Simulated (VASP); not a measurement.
# Te2Mo (P6_3/mmc) in VASP: settings compared

Aim: see how the results for Te2Mo move with the level of theory and the settings. Levels: PBE, LDA. Tasks: band structure, evGW0 quasiparticle levels, dielectric tensor.

Program: VASP 6.6.1. These are calculated values, not measurements. Logs are shortened: lines on timing, memory, paths and dates and some standing lists are left out, and cuts for length are marked.

**Experimental background.**

“Broadband infrared study of pressure-tunable Fano resonance and metallization transition in 2H-MoTe2”, 2022, pmc:9569381 quotes, for a bulk crystal of Te2Mo at 300 K: band gap 0.88 ± 0.05 eV (indirect).

How close the calculation comes is told below.

## 1. Starting point

Symmetry: P6_3/mmc, No. 194, hexagonal system. The conventional cell has a = 3.518 Å, b = 3.518 Å, c = 13.974 Å, α = 90.00°, β = 90.00°, γ = 120.00°. Around Te (site symmetry 3m) lie 3 Mo at 2.72 Å. Around Mo (site symmetry -6m2) lie 6 Te at 2.72 Å.

## 2. Band structure, PBE

Input file POSCAR:

```
Te2Mo
1.0
    3.5182000000      0.0000000000      0.0000000000
   -1.7591000000      3.0468505756      0.0000000000
    0.0000000000      0.0000000000     13.9736000000
Te Mo
4 2
Direct
    0.6666666667      0.3333333333      0.3790000000
    0.3333333333      0.6666666667      0.8790000000
    0.6666666667      0.3333333333      0.1210000000
    0.3333333333      0.6666666667      0.6210000000
    0.6666666667      0.3333333333      0.7500000000
    0.3333333333      0.6666666667      0.2500000000
```

Input file INCAR.step1:

```
PREC     = Accurate       # precision mode
ENCUT    = 520            # plane-wave cutoff, eV
EDIFF    = 1E-6           # SCF threshold, eV
ISMEAR   = -1             # smearing method
SIGMA    = 0.05           # smearing width, eV
LREAL    = F              # projectors in reciprocal space
LASPH    = T              # aspherical terms in the spheres
NELM     = 60             # most SCF steps
ALGO     = Normal         # electronic algorithm
ISIF     = 2              # what is computed and relaxed
LWAVE    = F              # write WAVECAR
LCHARG   = T              # write CHGCAR
LMAXMIX  = 4              # l up to which the mixer works
GGA      = PE             # functional
```

Input file KPOINTS.step1:

```
Automatic mesh
0
Gamma
  9 9 2
```

Input file INCAR.step2:

```
PREC     = Accurate       # precision mode
ENCUT    = 520            # plane-wave cutoff, eV
EDIFF    = 1E-6           # SCF threshold, eV
ISMEAR   = 0              # smearing method
SIGMA    = 0.05           # smearing width, eV
LREAL    = F              # projectors in reciprocal space
LASPH    = T              # aspherical terms in the spheres
NELM     = 60             # most SCF steps
ALGO     = Normal         # electronic algorithm
ISIF     = 2              # what is computed and relaxed
LWAVE    = F              # write WAVECAR
LCHARG   = F              # write CHGCAR
LMAXMIX  = 4              # l up to which the mixer works
GGA      = PE             # functional
ICHARG   = 11             # starting density
```

Input file KPOINTS.step2:

```
path GMKGALHA,LM,KH
10
line-mode
reciprocal
 0.0000000000  0.0000000000  0.0000000000  G
 0.5000000000  0.0000000000  0.0000000000  M

 0.5000000000  0.0000000000  0.0000000000  M
 0.3333333333  0.3333333333  0.0000000000  K

 0.3333333333  0.3333333333  0.0000000000  K
 0.0000000000  0.0000000000  0.0000000000  G

 0.0000000000  0.0000000000  0.0000000000  G
 0.0000000000  0.0000000000  0.5000000000  A

 0.0000000000  0.0000000000  0.5000000000  A
 0.5000000000  0.0000000000  0.5000000000  L

 0.5000000000  0.0000000000  0.5000000000  L
 0.3333333333  0.3333333333  0.5000000000  H

 0.3333333333  0.3333333333  0.5000000000  H
 0.0000000000  0.0000000000  0.5000000000  A

 0.5000000000  0.0000000000  0.5000000000  L
 0.5000000000  0.0000000000  0.0000000000  M

 0.3333333333  0.3333333333  0.0000000000  K
 0.3333333333  0.3333333333  0.5000000000  H
```

Potentials or basis: VASP PAW PBE potentials, release 54 (Te, Mo_sv).

Started as:

```sh
$ cat potpaw_PBE.54/Te/POTCAR potpaw_PBE.54/Mo_sv/POTCAR > POTCAR
$ cp INCAR.step1 INCAR
$ cp KPOINTS.step1 KPOINTS
$ mpirun -np 1 vasp_std > vasp.out
$ cp INCAR.step2 INCAR
$ cp KPOINTS.step2 KPOINTS
$ mpirun -np 1 vasp_std > vasp.out
```

OUTCAR:

```text
PREC = Accurate
   ENCUT = 520
   EDIFF = 1E-6
   ISMEAR = 0
   LREAL = F
   LASPH = T
   NELM = 60
   ISIF = 2
   GGA = PE
   ICHARG = 11

 ion  position               nearest neighbor table
   1  0.667  0.333  0.379-   6 2.72   6 2.72   6 2.72   3 3.61
   2  0.333  0.667  0.879-   5 2.72   5 2.72   5 2.72   4 3.61
   3  0.667  0.333  0.121-   6 2.72   6 2.72   6 2.72   1 3.61
   4  0.333  0.667  0.621-   5 2.72   5 2.72   5 2.72   2 3.61
   5  0.667  0.333  0.750-   2 2.72   4 2.72   2 2.72   4 2.72   2 2.72   4 2.72
   6  0.333  0.667  0.250-   1 2.72   3 2.72   1 2.72   3 2.72   1 2.72   3 2.72

  LATTYP: Found a hexagonal cell.
 ALAT       =     3.5182000000
 C/A-ratio  =     3.9718037633

  Lattice vectors:

 A1 = (   3.5182000000,   0.0000000000,   0.0000000000)
 A2 = (  -1.7591000000,   3.0468505756,   0.0000000000)
 A3 = (   0.0000000000,   0.0000000000,  13.9736000000)

Analysis of symmetry for initial positions (statically):
=====================================================================
 Subroutine PRICEL returns:
 Original cell was already a primitive cell.

 Routine SETGRP: Setting up the symmetry group for a
 hexagonal supercell.

 Subroutine GETGRP returns: Found 24 space group operations
 (whereof 12 operations were pure point group operations)
 out of a pool of 24 trial point group operations.

The static configuration has the point symmetry D_3d.
 The point group associated with its full space group is D_6h.

Analysis of symmetry for dynamics (positions and initial velocities):
=====================================================================
 Subroutine PRICEL returns:
 Original cell was already a primitive cell.

 Routine SETGRP: Setting up the symmetry group for a
 hexagonal supercell.

 Subroutine GETGRP returns: Found 24 space group operations
 (whereof 12 operations were pure point group operations)
 out of a pool of 24 trial point group operations.

The dynamic configuration has the point symmetry D_3d.
 The point group associated with its full space group is D_6h.

 Subroutine INISYM returns: Found 24 space group operations
 (whereof 12 operations are pure point group operations),
 and found     1 'primitive' translations

----------------------------------------------------------------------------------------

                                     Primitive cell

  volume of cell :     149.7890

  direct lattice vectors                    reciprocal lattice vectors
     3.518200000  0.000000000  0.000000000     0.284236257  0.164103880  0.000000000
    -1.759100000  3.046850576  0.000000000     0.000000000  0.328207759  0.000000000
     0.000000000  0.000000000 13.973600000     0.000000000  0.000000000  0.071563520

  length of vectors
     3.518200000  3.518200000 13.973600000     0.328207759  0.328207759  0.071563520

  position of ions in fractional coordinates (direct lattice)
     0.666666667  0.333333333  0.379000000
     0.333333333  0.666666667  0.879000000
     0.666666667  0.333333333  0.121000000
     0.333333333  0.666666667  0.621000000
     0.666666667  0.333333333  0.750000000
     0.333333333  0.666666667  0.250000000

  ion indices of the primitive-cell ions
   primitive index   ion index
                 1           1
                 2           2
                 3           3
                 4           4
                 5           5
                 6           6

----------------------------------------------------------------------------------------

 KPOINTS: path GMKGALHA,LM,KH

Interpolating k-points between supplied coordinates.

 Line segments in fractional coordinates (reciprocal lattice):
    0.000000  0.000000  0.000000  ...  0.500000  0.000000  0.000000
    0.500000  0.000000  0.000000  ...  0.333333  0.333333  0.000000
    0.333333  0.333333  0.000000  ...  0.000000  0.000000  0.000000
    0.000000  0.000000  0.000000  ...  0.000000  0.000000  0.500000
    0.000000  0.000000  0.500000  ...  0.500000  0.000000  0.500000
    0.500000  0.000000  0.500000  ...  0.333333  0.333333  0.500000
    0.333333  0.333333  0.500000  ...  0.000000  0.000000  0.500000
    0.500000  0.000000  0.500000  ...  0.500000  0.000000  0.000000
    0.333333  0.333333  0.000000  ...  0.333333  0.333333  0.500000

 Generated    10 points on each line segment, for a total of     90 k-points:

 Following reciprocal coordinates:
            Coordinates               Weight
  0.000000  0.000000  0.000000      0.011111
  0.055556  0.000000  0.000000      0.011111
  0.111111  0.000000  0.000000      0.011111
  0.166667  0.000000  0.000000      0.011111
  0.222222  0.000000  0.000000      0.011111
  0.277778  0.000000  0.000000      0.011111
[... 16 lines left out ...]
  0.259259  0.259259  0.000000      0.011111
  0.222222  0.222222  0.000000      0.011111
 [... further k-points ...]
   k-points           NKPTS =     90   k-points in BZ     NKDIM =     90   number of bands    NBANDS=     31
   number of dos      NEDOS =    301   number of ions     NIONS =      6
   total plane-waves  NPLWV =  84672
   dimension x,y,z NGX =    28 NGY =   28 NGZ =  108
   dimension x,y,z NGXF=    56 NGYF=   56 NGZF=  216
   ions per type =               4   2
   NGX,Y,Z   is equivalent  to a cutoff of  13.23, 13.23, 12.85 a.u.
   NGXF,Y,Z  is equivalent  to a cutoff of  26.46, 26.46, 25.70 a.u.
 SYSTEM =  unknown system
   PREC   = accura    normal or accurate (medium, high low for compatibility)
   ISTART =      0    job   : 0-new  1-cont  2-samecut
   ICHARG =     11    charge: 1-file 2-atom 10-const
   ISPIN  =      1    spin polarized calculation?
   LNONCOLLINEAR =      F non collinear calculations
   LSORBIT =      F    spin-orbit coupling
   LASPH  =      T    aspherical Exc in radial PAW
   ENCUT  =  520.0 eV  38.22 Ry    6.18 a.u.   6.54  6.54 25.98*2*pi/ulx,y,z
   NELM   =     60;   NELMIN=  2; NELMDL=  0     # of ELM steps
   EDIFF  = 0.1E-05   stopping-criterion for ELM
   LREAL  =      F    real-space projection
[... 7 lines left out ...]
   TEBEG  =    0.0;   TEEND  =   0.0 temperature during run
   PSTRESS=    0.0 pullay stress
   NELECT =      52.0000    total number of electrons
   NUPDOWN=      -1.0000    fix difference up-down
   EMIN   =  10.00;   EMAX   =-10.00  energy-range for DOS
   EFERMI =   0.00;   METHOD = LEGACY
   ISMEAR =     0;   SIGMA  =   0.05  broadening in eV -4-tet -1-fermi 0-gaus
   EFERMI_NEDOS =   21; number of points for ismear=-14 and -15
   IALGO  =     38    algorithm
   IMIX   =      4    mixing-type and parameters
     AMIX     =   0.40;   BMIX     =  1.00
     AMIX_MAG =   1.60;   BMIX_MAG =  1.00
  volume/ion in A,a.u.               =      24.96       168.47
  Fermi-wavevector in a.u.,A,eV,Ry     =   1.150578  2.174277 18.011787  1.323829
  Thomas-Fermi vector in A             =   2.287241
   LORBIT       =      0    0 simple, 1 ext, 2 COOP (PROOUT), +10 PAW based schemes
   GGA     = PE    functional components
   LHFCALC =     F    Hartree Fock is set to
   AEXX    =    0.0000 exact exchange contribution
   IVDW    =     0    specifies the selected vdW correction
   LEPSILON=     F    determine dielectric tensor
   LRPA    =     F    only Hartree local field effects (RPA)
 non-spin polarized calculation
 Gauss-broadening in eV      SIGMA  =   0.05
  energy-cutoff  :      520.00
  volume of cell :      149.79
 maximum number of plane-waves:      4096
 NGX is ok and might be reduce to    28

 number of electron      51.9999997 magnetization

 Free energy of the ion-electron system (eV)
  ---------------------------------------------------
  ext. energy  EPLUGINS =         0.00000000
  ---------------------------------------------------
  free energy    TOTEN  =       -35.48511858 eV

  energy without entropy =      -35.48511858  energy(sigma->0) =      -35.48511858

 E-fermi :   8.5646     XC(G=0): -10.4426

 val. band max:        8.1566274748   @ k =   0.0000   0.0000   0.0000
 cond. band min:       8.8768838844   @ k =   0.1852   0.1852   0.0000
 fundamental gap:      0.7202564096
 Fermi energy:         8.5645548187

 k-point     1 :       0.0000    0.0000    0.0000
  band No.  band energies     occupation
      1     -52.6637      2.00000
      2     -52.6637      2.00000
      3     -26.8309      2.00000
      4     -26.8309      2.00000
      5     -26.7073      2.00000
      6     -26.7073      2.00000
[... 23 lines left out ...]
     30      11.1939      0.00000
     31      11.2866      0.00000

 k-point     2 :       0.0556    0.0000    0.0000
  band No.  band energies     occupation
      1     -52.6634      2.00000
      2     -52.6634      2.00000
      3     -26.8300      2.00000
      4     -26.8300      2.00000
      5     -26.7113      2.00000
      6     -26.7113      2.00000
[... 23 lines left out ...]
     30      11.0810      0.00000
     31      11.1891      0.00000

 k-point     3 :       0.1111    0.0000    0.0000
  band No.  band energies     occupation
      1     -52.6625      2.00000
      2     -52.6625      2.00000
      3     -26.8275      2.00000
      4     -26.8275      2.00000
      5     -26.7227      2.00000
      6     -26.7227      2.00000
[... 23 lines left out ...]
     30      10.6861      0.00000
     31      10.8968      0.00000

 k-point     4 :       0.1667    0.0000    0.0000
  band No.  band energies     occupation
      1     -52.6612      2.00000
      2     -52.6612      2.00000
      3     -26.8236      2.00000
      4     -26.8236      2.00000
      5     -26.7401      2.00000
      6     -26.7401      2.00000
[... 635 lines left out ...]
     30      10.1545      0.00000
     31      10.3918      0.00000

 k-point    23 :       0.2593    0.2593    0.0000
  band No.  band energies     occupation
      1     -52.6536      2.00000
      2     -52.6536      2.00000
      3     -26.8141      2.00000
      4     -26.8141      2.00000
      5     -26.8010      2.00000
      6     -26.8010      2.00000
[... 23 lines left out ...]
     30       9.8210      0.00000
     31      10.1993      0.00000

 k-point    24 :       0.2222    0.2222    0.0000
  band No.  band energies     occupation
      1     -52.6549      2.00000
      2     -52.6549      2.00000
      3     -26.8078      2.00000
      4     -26.8078      2.00000
      5     -26.8048      2.00000
      6     -26.8048      2.00000
[... 23 lines left out ...]
     30       9.7333      0.00000
     31       9.9392      0.00000

 [... further k-points ...]

------------------------ aborting loop because EDIFF is reached ----------------------------------------

  FORCE on cell =-STRESS in cart. coord.  units (eV):
  Direction    XX          YY          ZZ          XY          YZ          ZX
  --------------------------------------------------------------------------------------
  -------------------------------------------------------------------------------------
  Total        6.7398490      6.7398490     17.1329404      0.0000000     -0.0000000      0.0000000
  in kB       72.0909524     72.0909524    183.2578132      0.0000000     -0.0000000      0.0000000
  external PRESSURE =     109.1465727 kB  Pullay stress =       0.0000000 kB

 VOLUME and BASIS-vectors are now :
 -----------------------------------------------------------------------------
  energy-cutoff  :      520.00
  volume of cell :      149.79
      direct lattice vectors                 reciprocal lattice vectors
     3.518200000  0.000000000  0.000000000     0.284236257  0.164103880  0.000000000
    -1.759100000  3.046850576  0.000000000     0.000000000  0.328207759  0.000000000
     0.000000000  0.000000000 13.973600000     0.000000000  0.000000000  0.071563520

 POSITION                                       TOTAL-FORCE (eV/Angst)
 -----------------------------------------------------------------------------------
      1.75910      1.01562      5.29599        -0.000000      0.000000      0.134916
     -0.00000      2.03123     12.28279        -0.000000     -0.000000      0.134916
      1.75910      1.01562      1.69081        -0.000000      0.000000     -0.134916
     -0.00000      2.03123      8.67761        -0.000000     -0.000000     -0.134916
      1.75910      1.01562     10.48020         0.000000      0.000000      0.000000
     -0.00000      2.03123      3.49340        -0.000000     -0.000000      0.000000
 -----------------------------------------------------------------------------------
    total drift:                               -0.000000      0.000000     -0.000000

  FREE ENERGIE OF THE ION-ELECTRON SYSTEM (eV)
  ---------------------------------------------------
  free  energy   TOTEN  =       -35.4851185751 eV

  energy  without entropy=      -35.4851185751  energy(sigma->0) =      -35.48511858
```

Run time: 7 min. Hardware: 1 thread of Intel Xeon Platinum 8488C (Sapphire Rapids), shared host; peak memory 0.49 GiB.

Results:

```
Band gap on the k mesh  : 0.78 eV, indirect (least direct gap 1.04 eV)
Band gap along the path : 0.72 eV, indirect (least direct gap 1.04 eV)
```

Levels at the corners of the path, in eV from the valence-band top:
```csv
point,band 24,band 25,band 26,band 27,band 28,band 29
Γ,-1.03,-0.32,0.00,2.90,2.90,3.03
M,-0.96,-0.61,-0.32,1.26,1.32,1.45
M,-0.96,-0.61,-0.32,1.26,1.32,1.45
K,-1.83,-0.32,-0.08,0.96,0.96,1.16
K,-1.83,-0.32,-0.08,0.96,0.96,1.16
Γ,-1.03,-0.32,0.00,2.90,2.90,3.03
Γ,-1.03,-0.32,0.00,2.90,2.90,3.03
A,-1.04,-0.08,-0.08,2.94,2.94,2.94
A,-1.04,-0.08,-0.08,2.94,2.94,2.94
L,-0.97,-0.47,-0.47,1.28,1.28,1.64
L,-0.97,-0.47,-0.47,1.28,1.28,1.64
H,-1.99,-0.22,-0.22,0.97,0.97,1.62
H,-1.99,-0.22,-0.22,0.97,0.97,1.62
A,-1.04,-0.08,-0.08,2.94,2.94,2.94
L,-0.97,-0.47,-0.47,1.28,1.28,1.64
M,-0.96,-0.61,-0.32,1.26,1.32,1.45
K,-1.83,-0.32,-0.08,0.96,0.96,1.16
H,-1.99,-0.22,-0.22,0.97,0.97,1.62
```

Caveat: the log is that of the step along the path at fixed density, whose energy, stress, charges and moments have no meaning; spin-orbit coupling is left out, which moves the levels of the heavy elements; this functional lacks dispersion, which binds the layers, so the pressure and a relaxed spacing across them are unreliable.

(Part 1 of 3 ends here.)
